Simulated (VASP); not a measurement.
## A slab model of Ni(110)

How does Ni(110) behave as a surface?

Main program and level: VASP 6.6.1; r2SCAN, spin-polarised from a ferromagnetic start; plane waves and PAW (Ni).

This is a report of a sequence of runs, with most program output left out.

### 1. Set-up

The cell holds 7 atoms: 7 Ni. Its edges and angles: a = 3.520 Å, b = 2.489 Å, c = 25.467 Å, α = 90.0°, β = 90.0°, γ = 90.0°. Vacuum lies along c.

As a file:

```
Ni
1.0
     3.52000    0.00000    0.00000
     0.00000    2.48902    0.00000
     0.00000    0.00000   25.46705
Ni
7
Cartesian
  0.0000 0.0000 9.0000
  1.7600 1.2445 10.2445
  0.0000 0.0000 11.4890
  1.7600 1.2445 12.7335
  0.0000 0.0000 13.9780
  1.7600 1.2445 15.2225
  0.0000 0.0000 16.4670
```

### 2. Potential and states of the slab

A static run writes the electrostatic potential without exchange and correlation (LVHAR), which is flat in the vacuum and gives the level to count from. The dipole correction cancels the field that unlike faces would set up across the vacuum.

Input file INCAR:

```
SYSTEM = Ni
PREC = Normal
ENCUT = 300
EDIFF = 1E-06
NELM = 120
ISMEAR = -1
SIGMA = 0.1
LREAL = .FALSE.
ALGO = Normal
METAGGA = R2SCAN
LASPH = .TRUE.
NBANDS = 62
ISPIN = 2
MAGMOM = 1 1 1 1 1 1 1
LMAXMIX = 4
LORBIT = 11
LWAVE = .FALSE.
LCHARG = .TRUE.
IDIPOL = 3
LDIPOL = .TRUE.
DIPOL = 0.5 0.5 0.5
LVHAR = .TRUE.
LVACPOTAV = .TRUE.
LELF = .TRUE.
NEDOS = 1500
```

Input file POSCAR:

```
Ni
1.0
    3.5200000000      0.0000000000      0.0000000000
    0.0000000000      2.4890158698      0.0000000000
    0.0000000000      0.0000000000     25.4670476093
Ni
7
Direct
    0.0000000000      0.0000000000      0.3533978551
    0.5000000000      0.5000000000      0.4022652367
    0.0000000000      0.0000000000      0.4511326184
    0.5000000000      0.5000000000      0.5000000000
    0.0000000000      0.0000000000      0.5488673816
    0.5000000000      0.5000000000      0.5977347633
    0.0000000000      0.0000000000      0.6466021449
```

Input file KPOINTS:

```
Automatic mesh
0
Gamma
12 16 1
0 0 0
```

Input file KPOINTS_OPT:

```
Line mode
14
Line-mode
Reciprocal
  0.00000000   0.00000000   0.00000000 GAMMA
 -0.50000000   0.00000000   0.00000000 X

 -0.50000000   0.00000000   0.00000000 X
 -0.50000000  -0.50000000   0.00000000 S

 -0.50000000  -0.50000000   0.00000000 S
  0.00000000  -0.50000000   0.00000000 Y

  0.00000000  -0.50000000   0.00000000 Y
  0.00000000   0.00000000   0.00000000 GAMMA

  0.00000000   0.00000000   0.00000000 GAMMA
 -0.50000000  -0.50000000   0.00000000 S
```

The projector-augmented-wave data sets are Ni (PBE family, release 64).

Started as:

```console
> mpirun -np 2 vasp_std
```

Run time: 25 min. Hardware: 2 MPI ranks of Intel Xeon 6975P-C (Granite Rapids), shared host; peak memory 1.1 GiB.

The magnetic state follows from one typed start and may not be the lowest. With spin, VASP writes an ELF for each channel. SCAN-type functionals tend to overstate the moments of itinerant magnets. The PAW data sets were made with PBE, which is usual practice but a small mismatch for other functionals.

Numbers from this step:

- electronic cycles: 88
- electrons: 70
- free energy (TOTEN): -80.8229 eV
- energy at zero smearing: -80.6606 eV
- Fermi energy: 0.3416 eV
- moment of the cell, from the last line of the log: 5.475 μB
- labelled metallic, from the levels on this mesh: yes
- DOS at the Fermi level: 9.883 states/eV/cell
- dipole moment: 0, 0, 0 e·Å
- vacuum levels: 4.731, 4.731 eV
- work functions of the upper and lower face: 4.389, 4.389 eV

Spin moment in the PAW sphere by atom:

```
atom  spin moment in the PAW sphere (μB)
 Ni1                               0.894
 Ni2                               0.774
 Ni3                               0.772
 Ni4                               0.749
 Ni5                               0.772
 Ni6                               0.774
 Ni7                               0.894
```

Spin up. The electronic bands at the labelled points (eV, zero at the Fermi level; # counts the bands kept):

```
          point    #35    #36    #37    #38    #39    #40    #41   #42
              Γ  -1.20  -1.19  -1.03  -0.98  -0.71   0.92   2.94  3.33
0.46 of the way  -1.19  -1.11  -1.01  -0.99  -0.64   0.65   1.14  2.10
              X  -1.11  -1.07  -1.06  -1.03  -0.95  -0.69  -0.29  0.08
0.54 of the way  -1.31  -0.59  -0.46   0.26   0.60   1.51   2.16  3.54
              S  -1.04   0.56   0.71   2.45   2.78   4.66   5.29  5.73
0.46 of the way  -1.03   0.72   0.80   1.79   1.94   3.27   3.44  4.36
              Y  -0.94   0.78   0.79   1.22   1.23   1.93   2.04  2.57
0.46 of the way  -1.20  -1.07  -1.06  -1.01   0.28   2.42   4.54  5.94
              Γ  -1.20  -1.19  -1.03  -0.98  -0.71   0.92   2.94  3.33
0.46 of the way  -1.15  -1.09  -1.08  -0.65   0.73   2.52   2.76  3.74
              S  -1.04   0.56   0.71   2.45   2.78   4.66   5.29  5.73
```

The density of states has structure finer than the step of the table below, so its rows give means over 0.5 eV, whole bins alone (the curve runs from -10.4 to 7.95 eV). Peaks (eV: height): total up -2.72: 11.4, -1.26: 13.9; total down -1.70: 10.7, 0.20: 9.15; Ni s up -4.55: 0.472, 0.71: 0.147, 6.70: 0.227, 7.58: 0.257; Ni s down -7.47: 0.247, -4.11: 0.477, 2.83: 0.112; Ni p up -3.31: 0.411, 3.20: 0.441, 4.44: 0.384, 7.58: 0.334.

Means over bins of 0.073 eV. The density of states by energy, zero at the Fermi level; means over each step; 7 of 8 lines; values in states/eV/cell:

```
energy (eV)  total up  total down  Ni s up  Ni s down  Ni p up  Ni p down  Ni d up
      -10.0         0      8.8e-5        0     5.7e-5        0          0        0
       -9.5   0.00136      0.0133   9.7e-4    0.00955        0     2.8e-4        0
       -9.0    0.0639       0.129   0.0456     0.0908  0.00196    0.00506        0
       -8.5     0.165       0.172    0.115      0.116  0.00835     0.0113   4.8e-4
       -8.0     0.193       0.223    0.127      0.142   0.0157     0.0206  0.00216
       -7.5     0.325       0.368    0.200      0.223   0.0332     0.0412  0.00884
       -7.0     0.386       0.385    0.223      0.217   0.0472     0.0531   0.0189
       -6.5     0.447       0.414    0.235      0.216   0.0647     0.0662   0.0393
       -6.0     0.600       0.573    0.274      0.270   0.0915     0.0981   0.0962
       -5.5      1.08       0.762    0.386      0.320    0.142      0.132    0.333
       -5.0      2.32        1.02    0.458      0.339    0.190      0.166     1.33
       -4.5      4.91        1.85    0.450      0.378    0.261      0.204     3.67
       -4.0      5.95        2.99    0.234      0.434    0.297      0.272     4.89
       -3.5      7.22        3.81    0.125      0.267    0.352      0.269     6.15
       -3.0      9.45        5.33    0.108      0.172    0.401      0.316     8.34
       -2.5      9.87        6.08   0.0804     0.0863    0.306      0.366     8.98
       -2.0      9.65        8.41   0.0665     0.0926    0.180      0.460     8.97
       -1.5      12.6        10.5   0.0761     0.0939    0.154      0.431     11.9
       -1.0      8.53        9.17   0.0841     0.0551   0.0989      0.260     8.13
       -0.5      1.50        8.24    0.126     0.0370    0.145      0.179     1.04
        0.0      1.03        8.87    0.123     0.0510    0.178      0.134    0.550
        0.5     0.962        5.96    0.118     0.0779    0.235      0.143    0.411
        1.0      1.06        1.59    0.129     0.0879    0.270      0.175    0.402
        1.5     0.954        1.32    0.114      0.101    0.268      0.235    0.306
        2.0      1.07        1.14    0.125     0.0946    0.335      0.257    0.301
        2.5      1.05        1.19    0.121      0.102    0.340      0.312    0.258
        3.0      1.13        1.17   0.0962      0.100    0.399      0.328    0.252
        3.5      1.09        1.25   0.0913     0.0836    0.384      0.378    0.231
        4.0     0.817       0.961   0.0674     0.0712    0.280      0.283    0.173
        4.5     0.984        1.02   0.0568     0.0597    0.323      0.286    0.183
        5.0      1.06        1.09   0.0429     0.0430    0.270      0.268    0.141
        5.5      1.10        1.15   0.0678     0.0451    0.204      0.237    0.132
        6.0      1.58        1.17    0.189     0.0633    0.242      0.174    0.229
        6.5      1.93        1.77    0.217      0.168    0.302      0.237    0.277
        7.0      1.67        1.90    0.189      0.210    0.238      0.261    0.233
        7.5      1.93        1.75    0.228      0.197    0.292      0.212    0.279
```

The planar average of the electrostatic potential oscillates, so the rows of the table below give means over windows of 1 Å about each position, cut where the curve ends. Its maxima inside the range that stand out by 2 % of the span (Å: eV): 9.7: -6.10, 10.8: -6.24, 12.1: -6.26, 13.3: -6.26, 14.6: -6.24, 15.8: -6.10. Its minima: 9.1: -11.4, 10.3: -12.1, 11.4: -12.0, 12.7: -12.1, 14.0: -12.0, 15.2: -12.1, 16.4: -11.4.

Zero at the Fermi level. The planar average of the electrostatic potential by height; means over each step:

```
height (Å)  planar average of the electrostatic potential (eV)
         0                                                4.39
         1                                                4.39
         2                                                4.39
         3                                                4.39
         4                                                4.39
         5                                                4.39
         6                                                4.37
         7                                                4.17
         8                                                1.57
         9                                               -8.94
        10                                               -9.41
        11                                               -8.81
        12                                               -8.76
        13                                               -9.43
        14                                               -9.94
        15                                               -9.54
        16                                               -8.57
        17                                               -3.72
        18                                                3.67
        19                                                4.33
        20                                                4.38
        21                                                4.39
        22                                                4.39
        23                                                4.39
        24                                                4.39
        25                                                4.39
```

Density of states in the PAW spheres, an atom over height of the layer and energy from the Fermi level.

Values in states/eV, 22 rows by 7 columns, each cell a mean:
```
1.19 1.09 1.14 1.07 1.14 1.09 1.19
1.63 1.30 1.12 1.31 1.12 1.30 1.63
1.62 1.12 1.11 1.12 1.11 1.12 1.62
1.89 1.63 1.65 1.49 1.65 1.63 1.89
3.21 2.85 2.82 2.96 2.82 2.85 3.21
3.68 2.77 2.84 2.99 2.84 2.77 3.68
3.02 2.29 2.36 2.17 2.36 2.29 3.02
2.17 2.20 1.95 1.91 1.95 2.20 2.17
1.93 2.35 2.12 2.23 2.12 2.35 1.93
1.56 2.00 1.83 1.90 1.83 2.00 1.56
1.14 1.63 1.45 1.46 1.45 1.63 1.14
0.70 1.30 1.36 1.28 1.36 1.30 0.70
0.52 1.08 1.39 1.28 1.39 1.08 0.52
0.30 0.63 0.89 0.85 0.89 0.63 0.30
0.17 0.35 0.47 0.49 0.47 0.35 0.17
0.13 0.21 0.25 0.28 0.25 0.21 0.13
0.10 0.16 0.17 0.19 0.17 0.16 0.10
0.06 0.11 0.13 0.11 0.13 0.11 0.06
0.05 0.10 0.12 0.10 0.12 0.10 0.05
0.04 0.09 0.10 0.08 0.10 0.09 0.04
0.04 0.09 0.10 0.09 0.10 0.09 0.04
0.02 0.05 0.07 0.07 0.07 0.05 0.02
```
Columns: height of the layer (Å) from 9 to 16.5; rows upwards: energy from the Fermi level (eV) from -7.9 to 0.5.

Spin down. The electronic bands at the labelled points (eV, zero at the Fermi level; # counts the bands kept):

```
          point    #30    #31    #32    #33    #34   #35   #36   #37
              Γ  -0.62  -0.47  -0.27  -0.22  -0.21  0.19  0.23  0.32
0.46 of the way  -0.62  -0.33  -0.27  -0.17  -0.09  0.07  0.27  0.35
              X  -0.38  -0.23  -0.14  -0.12  -0.02  0.04  0.06  0.15
0.54 of the way  -0.35  -0.23  -0.18  -0.06   0.00  0.27  0.41  0.56
              S   0.23   0.24   0.32   0.44   0.48  0.55  0.64  0.99
0.46 of the way   0.03   0.25   0.30   0.45   0.45  0.63  1.33  1.53
              Y  -0.06   0.22   0.36   0.44   0.57  0.61  1.62  1.72
0.46 of the way  -0.42  -0.41  -0.36  -0.15   0.04  0.12  0.38  0.48
              Γ  -0.62  -0.47  -0.27  -0.22  -0.21  0.19  0.23  0.32
0.46 of the way  -0.57  -0.26  -0.21   0.00   0.04  0.22  0.27  0.34
              S   0.23   0.24   0.32   0.44   0.48  0.55  0.64  0.99
```

Force by atom:

```
atom  x (eV/Å)  y (eV/Å)  z (eV/Å)   size
 Ni1     0.000     0.000     0.879  0.879
 Ni2     0.000     0.000    -0.397  0.397
 Ni3     0.000     0.000    -0.155  0.155
 Ni4     0.000     0.000     0.000  0.000
 Ni5     0.000     0.000     0.155  0.155
 Ni6     0.000     0.000     0.397  0.397
 Ni7     0.000     0.000    -0.879  0.879
```

Spin density in the ca plane at fractional y = 0.000, with atoms of Ni within 0.2 Å of it.

Values in units of 1e-1 e/Å³, 5 rows by 16 columns, each cell a mean:
```
 0.0  0.0  0.2  4.9  1.4  1.3  4.5 -0.1  4.5  1.3  1.4  4.9  0.2  0.0  0.0  0.0
 0.0  0.0  0.0  0.0 -0.2 -0.1 -0.1 -0.2 -0.1 -0.1 -0.2  0.0  0.0  0.0  0.0  0.0
 0.0  0.0  0.0  0.0 -0.1 -0.1 -0.1 -0.2 -0.1 -0.1 -0.1  0.0  0.0  0.0  0.0  0.0
 0.0  0.0  0.1  0.3 -0.1 -0.1  0.1 -0.2  0.1 -0.1 -0.1  0.3  0.1  0.0  0.0  0.0
 0.0  0.0  0.3  8.1  2.4  2.3  7.4  0.0  7.4  2.3  2.4  8.1  0.3  0.0  0.0  0.0
```
Columns run along c (16.0 Å, from fractional 0.21 to 0.84 of the cell), rows up along a (3.5 Å). Atoms in or near the plane, at fractional coordinates: Ni at (0.35, 0.00), Ni at (0.45, 0.00), Ni at (0.55, 0.00), Ni at (0.65, 0.00).

Electrostatic potential energy in the ca plane at fractional y = 0.000, with atoms of Ni within 0.2 Å of it. With pseudopotentials it is smooth inside the atoms' cores, unlike the true potential.

Values in eV, 5 rows by 16 columns, each cell a mean:
```
  5   4   0 -40 -15 -15 -40  -2 -40 -15 -15 -40   0   4   5   5
  5   5   4   0   1   0  -1   1  -1   0   1   0   4   5   5   5
  5   5   5   4   1   1   3   0   3   1   1   4   5   5   5   5
  5   5   3  -6  -1  -1  -6   1  -6  -1  -1  -6   3   5   5   5
  5   4  -1 -53 -21 -22 -53  -4 -53 -22 -21 -53  -1   4   5   5
```
Columns run along c (16.0 Å, from fractional 0.21 to 0.84 of the cell; values clipped at the 3rd and 97th percentile), rows up along a (3.5 Å). Atoms in or near the plane, at fractional coordinates: Ni at (0.35, 0.00), Ni at (0.45, 0.00), Ni at (0.55, 0.00), Ni at (0.65, 0.00).

ELF of up spins in the ca plane at fractional y = 0.000, with atoms of Ni within 0.2 Å of it. It is the smooth field of the valence electrons, not physical close to the nuclei.

Ten even steps from '0' (0.00) to '9' (0.29), each cell a mean:
```
00028445300377630037772004676201454470000000
00323344544779764468976456887644544332100000
00221234456899976689997678999765443213100000
00411234578987888888789888879987543111100000
00111234679987788987778888778997532100200000
00211234567998987789898778889875543213100000
00212344556789876678986667898765544324100000
00125445411577741257874125777312554391000000
00003545200266620027761003676100354440000000
```
Columns run along c (16.0 Å, from fractional 0.21 to 0.84 of the cell), rows up along a (3.5 Å). Atoms in or near the plane, at fractional coordinates: Ni at (0.35, 0.00), Ni at (0.45, 0.00), Ni at (0.55, 0.00), Ni at (0.65, 0.00).

Only the dipole across the slab is computed (IDIPOL = 3); zeros along the plane are no results.

The map of layer states is cut here 0.5 eV above the Fermi level, so it leaves out the states above that.

The vacuum level lies 4.39 eV above the Fermi level at the upper face; both faces agree, as the slab has next to no dipole.

The program found no field-free point at its default tolerance, and its printed vacuum level lies off the flat part of the planar average, by -0.01 eV at the upper face; the levels here are read from the flat part.

On this mesh the fine structure of the density of states is sampling noise, and high empty states may be cut by the number of bands.

### 3. Derived quantities

This step: slab, r2SCAN; plane waves and PAW (VASP 6.6.1).

No new run; the numbers come from the runs before.

### 4. Slab, other settings

This step: r2SCAN, spin-polarised from a ferromagnetic start; plane waves and PAW (Ni) (VASP 6.6.1).

The run is repeated with some settings moved, to see what they change.

Input file INCAR:

```
SYSTEM = Ni
PREC = Normal
ENCUT = 300
EDIFF = 1E-06
NELM = 120
ISMEAR = -1
SIGMA = 0.1
LREAL = .FALSE.
ALGO = Damped
METAGGA = R2SCAN
LASPH = .TRUE.
NBANDS = 51
ISPIN = 2
MAGMOM = 1 1 1 1 1 1 1
LMAXMIX = 4
LORBIT = 11
LWAVE = .FALSE.
LCHARG = .FALSE.
KPAR = 2
IDIPOL = 3
LDIPOL = .TRUE.
DIPOL = 0.5 0.5 0.5
LVHAR = .TRUE.
LVACPOTAV = .TRUE.
TIME = 0.5
```

POSCAR is that of step 2.

KPOINTS is that of step 2.

Started as:

```console
> mpirun -np 2 vasp_std
```

It took 15 min on 2 MPI ranks; peak memory 2 GiB.

The run was stopped at its time limit, so it gives no result of its own.

### 5. Summary of results

| Item | Value |
| --- | --- |
| work function of the slab | 4.39 eV |

The work function is 4.39 eV at both faces. The largest moment is 0.89 μB. No atom was relaxed. The cell in the plane was kept as given and was not relaxed here.

### Getting the failed run to converge

The single point in step 4 didn't reach self-consistency before its time ran out. Late in its longest cycle it stood at:

```text
DMP:  83     0.170211657820E+04   -0.68709E+03   -0.65833E+03  3213   0.193E+04  -0.183E+04
DMP:  84     0.653813734778E+03   -0.10483E+04   -0.43346E+04  3213   0.769E+04   0.292E+04
DMP:  85     0.293279104026E+04    0.22790E+04   -0.13558E+05  3213   0.262E+05   0.270E+04
```

The new tries, beside the failed run:

| run | outcome | wall time |
| --- | --- | --- |
| first run | out of time | 15 min |
| the same settings | not converged after 120 cycles | 9.6 min |
| more electronic steps | not converged after 400 cycles | 37 min |
| density mixing in place of direct minimisation, gentler mixing of the density and more electronic steps | converged after 64 cycles | 8.2 min |

The first run was on 2 MPI ranks of Intel Xeon 6975P-C (Granite Rapids), shared host. The new runs used another build of VASP 6.6.1, on 8 MPI ranks of AMD EPYC (Zen 4) in a virtual machine, shared host. The input that worked differs from the first in these lines:

```diff
-NELM = 120
+NELM = 400
-ALGO = Damped
+ALGO = Normal
-KPAR = 2
+KPAR = 8
+AMIN = 0.01
+AMIX = 0.1
+BMIX = 1
+AMIX_MAG = 0.4
+BMIX_MAG = 1
```

KPAR shares the k points among the ranks. Started by `mpirun -np 8 vasp_std`, it ends with:

```text
DAV:  62    -0.808642933699E+02   -0.32193E-05   -0.39771E-06 11328   0.133E-02    0.345E-04
DAV:  63    -0.808643015767E+02   -0.82069E-05   -0.61009E-06 12106   0.168E-02    0.302E-04
DAV:  64    -0.808643022036E+02   -0.62683E-06   -0.46820E-06 11690   0.132E-02
```

Among its results: energy -80.7211 eV; no gap; moment of the cell 5.619 μB. The atoms that started with a large moment end with +0.97, +0.76, +0.77, +0.74, +0.77, +0.76 and +0.97 μB. A cycle that is hard to converge can have several self-consistent states close together, and this doesn't show that it found the lowest.

[Lines on the potential files, build, host, timing and source positions are cut from VASP's logs without a mark.]

[Logs are printed without paths, hosts, clocks, repeated set-up lines and the standing remarks that a program may print on its own settings, such as how far it seeks lower states.]

[Hosts, paths, dates, database ids (printed as entryN), source tags and the programs' standing remarks are cut or masked in the printed files.]

[In band tables of VASP the shares of atoms and orbitals are scaled to a sum of 1 inside the atoms' spheres.]

[Runs that stopped without an error message from VASP are left out.]
